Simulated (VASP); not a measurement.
# LiF (Griceite): the band gap, functional by functional, part 2 of 2

How does the band gap of LiF (Griceite) depend on the functional? The starting structure is a measured crystal structure from the Crystallography Open Database. Cell and atoms stay as given. Meshes and data sets differ where the inputs say so.

VASP 6.6.1.

Results so far: LDA 8.832 eV; PBE 9.088 eV; r2SCAN 10.271 eV; TB-mBJ 12.553 eV.

### 6. Bands with HSE06

Level of this step: HSE06; plane waves and PAW (F, Li_sv) (VASP).

HSE06 mixes in a quarter of exact exchange at short range, at far higher cost; in semiconductors this cures much of the gap error, while metals seldom gain. This run uses a 6×6×6 mesh. Its starting orbitals come from a semilocal run on the same mesh, not shown.

Contents of INCAR:

```
SYSTEM = LiF
PREC = Accurate
ENCUT = 580
EDIFF = 1E-06
NELM = 100
ISMEAR = 0
SIGMA = 0.03
LREAL = .FALSE.
ALGO = Normal
LHFCALC = .TRUE.
AEXX = 0.25
GGA = PE
HFSCREEN = 0.2
LASPH = .TRUE.
NBANDS = 11
PRECFOCK = Fast
LORBIT = 11
LWAVE = .FALSE.
LCHARG = .FALSE.
KPAR = 4
```

Contents of POSCAR:

```
LiF
1.0
    0.0000000000      2.0140000000      2.0140000000
    2.0140000000      0.0000000000      2.0140000000
    2.0140000000      2.0140000000      0.0000000000
F Li
1 1
Direct
    0.5000000000      0.5000000000      0.5000000000
    0.0000000000      0.0000000000      0.0000000000
```

Contents of KPOINTS:

```
Automatic mesh
0
Gamma
6 6 6
0 0 0
```

Contents of KPOINTS_OPT:

```
Line mode
10
Line-mode
Reciprocal
  0.00000000   0.00000000   0.00000000 GAMMA
  0.50000000   0.00000000   0.50000000 X

  0.50000000   0.00000000   0.50000000 X
  0.50000000   0.25000000   0.75000000 W

  0.50000000   0.25000000   0.75000000 W
  0.37500000   0.37500000   0.75000000 K

  0.37500000   0.37500000   0.75000000 K
  0.00000000   0.00000000   0.00000000 GAMMA

  0.00000000   0.00000000   0.00000000 GAMMA
  0.50000000   0.50000000   0.50000000 L

  0.50000000   0.50000000   0.50000000 L
  0.62500000   0.25000000   0.62500000 U

  0.62500000   0.25000000   0.62500000 U
  0.50000000   0.25000000   0.75000000 W

  0.50000000   0.25000000   0.75000000 W
  0.50000000   0.50000000   0.50000000 L

  0.50000000   0.50000000   0.50000000 L
  0.37500000   0.37500000   0.75000000 K

  0.62500000   0.25000000   0.62500000 U
  0.50000000   0.00000000   0.50000000 X
```

Potentials, in the order of the species: F and Li_sv (PBE family, release 64).

Started as:

```bash
mpirun -np 4 vasp_std
```

Numbers of over 12 decimals in the logs are rounded to 6 here.

The program printed:

```text
[banner, memory and clock lines left out]
running    4 mpi-ranks, on    1 nodes
[...]
LDA part: xc-table for (Slater+PW92), standard interpolation
 found WAVECAR, reading the header
 POSCAR, INCAR and KPOINTS ok, starting setup
[...]
reading WAVECAR
 the WAVECAR file was read successfully
 initial charge from wavefunction
 entering main loop
       N       E                     dE             d eps       ncg     rms          rms(c)
DAV:   1    -0.114294009215E+02   -0.11429E+02   -0.12503E+00   488   0.795E+00    0.108E+00
DAV:   2    -0.114088666518E+02    0.20534E-01   -0.59068E-02   376   0.240E+00    0.411E-01
DAV:   3    -0.114066872999E+02    0.21794E-02   -0.19397E-02   391   0.106E+00    0.261E-01
DAV:   4    -0.114063149281E+02    0.37237E-03   -0.43540E-04   449   0.195E-01    0.161E-01
DAV:   5    -0.114060583945E+02    0.25653E-03   -0.33605E-04   464   0.179E-01    0.792E-02
DAV:   6    -0.114060062749E+02    0.52120E-04   -0.50183E-05   486   0.763E-02    0.430E-02
DAV:   7    -0.114059898927E+02    0.16382E-04   -0.11493E-05   445   0.334E-02    0.255E-02
DAV:   8    -0.114059859077E+02    0.39851E-05   -0.45216E-06   468   0.207E-02    0.155E-02
DAV:   9    -0.114059852026E+02    0.70506E-06   -0.11889E-06   422   0.124E-02
   1 F= -.11405985E+02 E0= -.11405985E+02  d E =-.194782E-14
 Start KPOINTS_OPT (optional k-point list driver)
k-point batch [1-16\100]
       N       E                     dE             ncg
DAV:   1    -0.172446817992E+04   -0.78235E+04      360
DAV:   2    -0.257074370172E+04   -0.84628E+03      403
DAV:   3    -0.260218233130E+04   -0.31439E+02      469
DAV:   4    -0.260256739803E+04   -0.38507E+00      456
DAV:   5    -0.260256999047E+04   -0.25924E-02      511
DAV:   6    -0.260257001615E+04   -0.25678E-04      483
DAV:   7    -0.260257001650E+04   -0.35256E-06      469
[...]
k-point batch [97-100\100]
       N       E                     dE             ncg
DAV:   1     0.607277797733E+04   -0.26552E+04       96
DAV:   2     0.588920557550E+04   -0.18357E+03      103
DAV:   3     0.588461704990E+04   -0.45885E+01      125
DAV:   4     0.588458689148E+04   -0.30158E-01      109
DAV:   5     0.588458678050E+04   -0.11098E-03      141
DAV:   6     0.588458678026E+04   -0.23890E-06      111
```

Run time: 3.3 min. Hardware: 4 MPI ranks of AMD EPYC 9R45, shared host; peak memory 0.98 GiB.

Parts of OUTCAR (step 6):

```text
 POSITION                                       TOTAL-FORCE (eV/Angst)
 -----------------------------------------------------------------------------------
      2.01400      2.01400      2.01400         0.000000      0.000000      0.000000
      0.00000      0.00000      0.00000        -0.000000     -0.000000     -0.000000
 -----------------------------------------------------------------------------------
    total drift:                                0.000000      0.000000     -0.000000

  FREE ENERGIE OF THE ION-ELECTRON SYSTEM (eV)
  ---------------------------------------------------
  free  energy   TOTEN  =       -11.4059852026 eV

  energy  without entropy=      -11.4059852026  energy(sigma->0) =      -11.40598520

[... 1 part as in an earlier step ...]

[... 2 further parts left out ...]
[key lines of the parts left out:]
E-fermi :  -2.5980
```

HSE06 gives a direct gap of 11.411 eV. The least gap is +2.578 eV from that of LDA, on another mesh, which alone can move a gap by some hundredths of an eV.

### 7. Bands with PBE0

PBE0 keeps a quarter of exact exchange at all ranges; it tends to overshoot small gaps. This run uses a 6×6×6 mesh. It starts from the orbitals of an earlier run, not shown.

Changes to INCAR since step 6:

```diff
@@ -12,3 +12,2 @@
 GGA = PE
-HFSCREEN = 0.2
 LASPH = .TRUE.
@@ -16,2 +15,3 @@
 PRECFOCK = Fast
+HFRCUT = -1
 LORBIT = 11
```

POSCAR is that of step 6.

KPOINTS is that of step 6.

KPOINTS_OPT is that of step 6.

Started as:

```bash
mpirun -np 4 vasp_std
```

The program printed:

```text
[banner, memory and clock lines left out]
running    4 mpi-ranks, on    1 nodes
[...]
LDA part: xc-table for (Slater+PW92), standard interpolation
 found WAVECAR, reading the header
 POSCAR, INCAR and KPOINTS ok, starting setup
[...]
HFRCUT set to (new)   9.444765
 reading WAVECAR
 the WAVECAR file was read successfully
 initial charge from wavefunction
 entering main loop
       N       E                     dE             d eps       ncg     rms          rms(c)
DAV:   1    -0.119310306831E+02   -0.11931E+02   -0.11807E+00   488   0.782E+00    0.104E+00
DAV:   2    -0.119148566305E+02    0.16174E-01   -0.48422E-02   376   0.228E+00    0.423E-01
DAV:   3    -0.119119818434E+02    0.28748E-02   -0.20788E-02   394   0.112E+00    0.251E-01
DAV:   4    -0.119117688451E+02    0.21300E-03   -0.67579E-04   481   0.214E-01    0.163E-01
DAV:   5    -0.119114971648E+02    0.27168E-03   -0.32854E-04   464   0.176E-01    0.799E-02
DAV:   6    -0.119114468254E+02    0.50339E-04   -0.70372E-05   526   0.860E-02    0.419E-02
DAV:   7    -0.119114312791E+02    0.15546E-04   -0.88598E-06   453   0.302E-02    0.247E-02
DAV:   8    -0.119114272280E+02    0.40511E-05   -0.47816E-06   474   0.199E-02    0.151E-02
DAV:   9    -0.119114265648E+02    0.66315E-06   -0.12302E-06   416   0.120E-02
   1 F= -.11911427E+02 E0= -.11911427E+02  d E =-.423849E-37
 Start KPOINTS_OPT (optional k-point list driver)
k-point batch [1-16\100]
       N       E                     dE             ncg
DAV:   1    -0.178396693326E+04   -0.78830E+04      360
DAV:   2    -0.263678985496E+04   -0.85282E+03      403
DAV:   3    -0.266795389636E+04   -0.31164E+02      469
DAV:   4    -0.266833700501E+04   -0.38311E+00      456
DAV:   5    -0.266833960382E+04   -0.25988E-02      511
DAV:   6    -0.266833962957E+04   -0.25755E-04      483
DAV:   7    -0.266833962992E+04   -0.34588E-06      461
[...]
k-point batch [97-100\100]
       N       E                     dE             ncg
DAV:   1     0.605731567122E+04   -0.26707E+04       96
DAV:   2     0.587265997060E+04   -0.18466E+03      103
DAV:   3     0.586810610159E+04   -0.45539E+01      125
DAV:   4     0.586807639450E+04   -0.29707E-01      109
DAV:   5     0.586807628571E+04   -0.10879E-03      141
DAV:   6     0.586807628547E+04   -0.24024E-06      111
```

It took 3 min on 4 MPI ranks; peak memory 0.62 GiB; 12 min of CPU time.

From OUTCAR (step 7):

```text
  FREE ENERGIE OF THE ION-ELECTRON SYSTEM (eV)
  ---------------------------------------------------
  free  energy   TOTEN  =       -11.9114265648 eV

  energy  without entropy=      -11.9114265648  energy(sigma->0) =      -11.91142656

[... 3 parts as in an earlier step ...]

[... 1 further part left out ...]
[key lines of the parts left out:]
E-fermi :  -2.8899
```

PBE0 gives a direct gap of 12.144 eV. The least gap is +3.312 eV from that of LDA, on another mesh, which alone can move a gap by some hundredths of an eV.

### 8. Bands with r2SCAN-EpsX

Here the share of exact exchange is set to the inverse of the computed dielectric constant, since screening weakens exchange. This run uses a 6×6×6 mesh. It starts from the orbitals of an earlier run, not shown.

Changes to INCAR since step 7:

```diff
@@ -10,4 +10,4 @@
 LHFCALC = .TRUE.
-AEXX = 0.25
-GGA = PE
+AEXX = 0.479
+METAGGA = R2SCAN
 LASPH = .TRUE.
```

POSCAR is that of step 7.

KPOINTS is that of step 7.

KPOINTS_OPT is that of step 7.

Started as:

```bash
mpirun -np 4 vasp_std
```

The program printed:

```text
[banner, memory and clock lines left out]
running    4 mpi-ranks, on    1 nodes
[...]
[... a notice as in an earlier step ...]

 LDA part: xc-table for (None), standard interpolation
 found WAVECAR, reading the header
 POSCAR, INCAR and KPOINTS ok, starting setup
[...]
HFRCUT set to (new)   9.444765
 reading WAVECAR
 the WAVECAR file was read successfully
 initial charge from wavefunction
 entering main loop
       N       E                     dE             d eps       ncg     rms          rms(c)
DAV:   1    -0.152100268570E+02   -0.15210E+02   -0.22891E+00   352   0.119E+01    0.114E+00
DAV:   2    -0.152260405587E+02   -0.16014E-01   -0.98120E-02   376   0.325E+00    0.686E-01
DAV:   3    -0.152144536981E+02    0.11587E-01   -0.44189E-02   373   0.191E+00    0.326E-01
DAV:   4    -0.152154194158E+02   -0.96572E-03   -0.93910E-03   376   0.730E-01    0.262E-01
[...]
DAV:  11    -0.152148772387E+02    0.17506E-05   -0.57516E-07   386   0.951E-03    0.495E-03
DAV:  12    -0.152148759509E+02    0.12878E-05   -0.21978E-07   386   0.642E-03    0.280E-03
DAV:  13    -0.152148750649E+02    0.88597E-06   -0.85302E-08   387   0.396E-03
   1 F= -.15214875E+02 E0= -.15214875E+02  d E =-.386207E-16
 Start KPOINTS_OPT (optional k-point list driver)
k-point batch [1-16\100]
       N       E                     dE             ncg
DAV:   1    -0.215554954116E+04   -0.82546E+04      360
DAV:   2    -0.312940084233E+04   -0.97385E+03      403
DAV:   3    -0.316671818368E+04   -0.37317E+02      464
DAV:   4    -0.316723255317E+04   -0.51437E+00      451
DAV:   5    -0.316723546839E+04   -0.29152E-02      521
DAV:   6    -0.316723548151E+04   -0.13113E-04      488
DAV:   7    -0.316723548156E+04   -0.58851E-07      469
[...]
k-point batch [97-100\100]
       N       E                     dE             ncg
DAV:   1     0.596173946293E+04   -0.27663E+04       96
DAV:   2     0.574863306559E+04   -0.21311E+03      106
DAV:   3     0.574287592055E+04   -0.57571E+01      122
DAV:   4     0.574282996603E+04   -0.45955E-01      114
DAV:   5     0.574282981716E+04   -0.14887E-03      125
DAV:   6     0.574282981664E+04   -0.52544E-06      116
```

The job ended after 3.4 min (4 MPI ranks; peak memory 0.62 GiB).

OUTCAR, selected parts (step 8):

```text
 POSITION                                       TOTAL-FORCE (eV/Angst)
 -----------------------------------------------------------------------------------
      2.01400      2.01400      2.01400         0.000000      0.000000      0.000000
      0.00000      0.00000      0.00000        -0.000000     -0.000000     -0.000000
 -----------------------------------------------------------------------------------
    total drift:                                0.000000      0.000000      0.000000

  FREE ENERGIE OF THE ION-ELECTRON SYSTEM (eV)
  ---------------------------------------------------
  free  energy   TOTEN  =       -15.2148750649 eV

  energy  without entropy=      -15.2148750649  energy(sigma->0) =      -15.21487506

[... 2 parts as in an earlier step ...]

[... 1 further part left out ...]
[key lines of the parts left out:]
E-fermi :  -5.2368
```

r2SCAN-EpsX gives a direct gap of 15.357 eV. The least gap is +6.524 eV from that of LDA, on another mesh, which alone can move a gap by some hundredths of an eV.

### 9. The runs compared

```
      level  gap (eV)  least direct gap (eV)      mesh  core minutes
        LDA     8.832                  8.834  10×10×10         0.373
        PBE     9.088                  9.088  10×10×10         0.413
     r2SCAN    10.271                 10.272  10×10×10          1.73
     TB-mBJ    12.553                 12.553  10×10×10          1.24
      HSE06    11.411                 11.412     6×6×6          13.3
       PBE0    12.144                 12.145     6×6×6          12.1
r2SCAN-EpsX    15.357                 15.357     6×6×6          13.5
```

Core minutes are wall time times ranks of the run shown, on a shared host.

### 10. What came out

* gap, LDA: 8.832 eV
* gap, PBE: 9.088 eV
* gap, r2SCAN: 10.271 eV
* gap, TB-mBJ: 12.553 eV
* gap, HSE06: 11.411 eV
* gap, PBE0: 12.144 eV
* gap, r2SCAN-EpsX: 15.357 eV

**Reading.** Without spin-orbit coupling the gap of LiF (Griceite) runs from 8.832 eV (LDA) to 15.357 eV (r2SCAN-EpsX). HSE06 gives +2.32 eV from PBE, on another mesh, which alone can move a gap by some hundredths of an eV. TB-mBJ lies +1.14 eV from HSE06, on another mesh, which alone can move a gap by some hundredths of an eV. These are gaps between Kohn-Sham or generalised Kohn-Sham levels of a static lattice, without excitons or temperature. Further runs on this material are not shown.

### Correction: the frequency grid was too coarse

This part doesn't show the input or log of the main run discussed here.

VASP gave no warning about it, but the frequency grid of the run of G0W0 on LDA for LiF with 140 bands and a gap of 13.511 eV is coarse. With NOMEGA = 40 and the range left to VASP, the grid reaches 286 eV, and near 10 eV its points lie 0.88 eV apart. Unless CSHIFT is set, fewer frequencies also mean a wider broadening of the response, and a wide broadening shifts the quasiparticle levels.

The rerun takes more frequencies, sets the end of the grid's dense part (OMEGAMAX), and fixes CSHIFT so that grid and broadening can be tested one at a time. After a fresh ground state and empty bands, the GW step runs with these changes:

```diff
-NOMEGA = 40
+NOMEGA = 384
+MAXMEM = 1400
+OMEGAMAX = 30
+CSHIFT = 0.2
```

MAXMEM only caps each rank's memory. Started by `mpirun -np 7 vasp_std`, it gives these band edges in OUTCAR:

```text
 k-point   1 :       0.0000    0.0000    0.0000
  band No.  KS-energies  QP-energies   sigma(KS)   V_xc(KS)     V^pw_x(r,r')   Z            occupation Imag(sigma)
    ...
      4      -1.7000      -4.3490     -26.1218     -22.8843     -30.5527       0.8182       2.0000       0.0013
      5       7.1212       9.1952      -8.6425     -11.0047      -5.5406       0.8780       0.0000      -0.0295
```

All runs of the test:

| run | NOMEGA | OMEGAMAX (eV) | CSHIFT (eV) | spacing near 10 eV (eV) | gap (eV) | wall time |
| --- | --- | --- | --- | --- | --- | --- |
| first run | 40 | default | default | 0.88 | 13.511 | 30 s |
| the same again | 40 | default | default | 0.88 | 13.511 | 30 s |
| test | 192 | 30 | 0.4 | 0.30 | 13.516 | 38 s |
| test | 192 | 30 | 0.2 | 0.30 | 13.537 | 39 s |
| rerun | 384 | 30 | 0.2 | 0.15 | 13.544 | 52 s |

Doubling the grid from 192 to 384 points moves the gap by 7 meV. Halving the broadening from 0.4 to 0.2 eV moves it by 21 meV. The rerun is thus converged in the frequency integration to about 0.03 eV. The first run was on 4 MPI ranks of AMD EPYC 9R45 (Zen 5), shared host. The new runs used another build of VASP 6.6.1, on 7 MPI ranks of AMD EPYC (Zen 4) in a virtual machine, shared host.

Each of these GW runs was repeated in this way:

| run | first gap (eV) | rerun (eV) | change (eV) | NOMEGA | last doubling (eV) | wall time, on various hosts |
| --- | --- | --- | --- | --- | --- | --- |
| G0W0 on LDA, 40 bands, ENCUTGW 100 eV, 5×5×5 mesh | 13.276 | 13.280 | +0.004 | 40 → 384 | -0.012 | 9.2 s (4 ranks) → 13 s (4 ranks) |
| G0W0 on LDA, 140 bands, ENCUTGW 240 eV, 5×5×5 mesh | 13.511 | 13.544 | +0.034 | 40 → 384 | +0.007 | 30 s (4 ranks) → 52 s (7 ranks) |
| G0W0 on LDA, 40 bands, ENCUTGW 100 eV, 6×6×6 mesh | 13.276 | 13.264 | -0.011 | 40 → 384 | -0.003 | 23 s (4 ranks) → 29 s (4 ranks) |

The gaps move by -0.01 to +0.03 eV, and the reruns' values replace the first ones. The error isn't the same in every run: differences between these gaps change by up to 0.04 eV, so comparisons between the runs should be read from the reruns too. Anything else that rests on VASP's first quasiparticle levels still carries the first grid's error. The reruns keep the bands, response cutoff and k mesh of the first, so they say nothing about convergence in those.

[Lines on the potential files, build, host, timing and source positions are cut from VASP's logs without a mark.]

[Logs are printed without paths, hosts, clocks, repeated set-up lines and the standing remarks that a program may print on its own settings, such as how far it seeks lower states.]

[Hosts, paths, dates, database ids (printed as entryN), source tags and the programs' standing remarks are cut or masked in the printed files.]
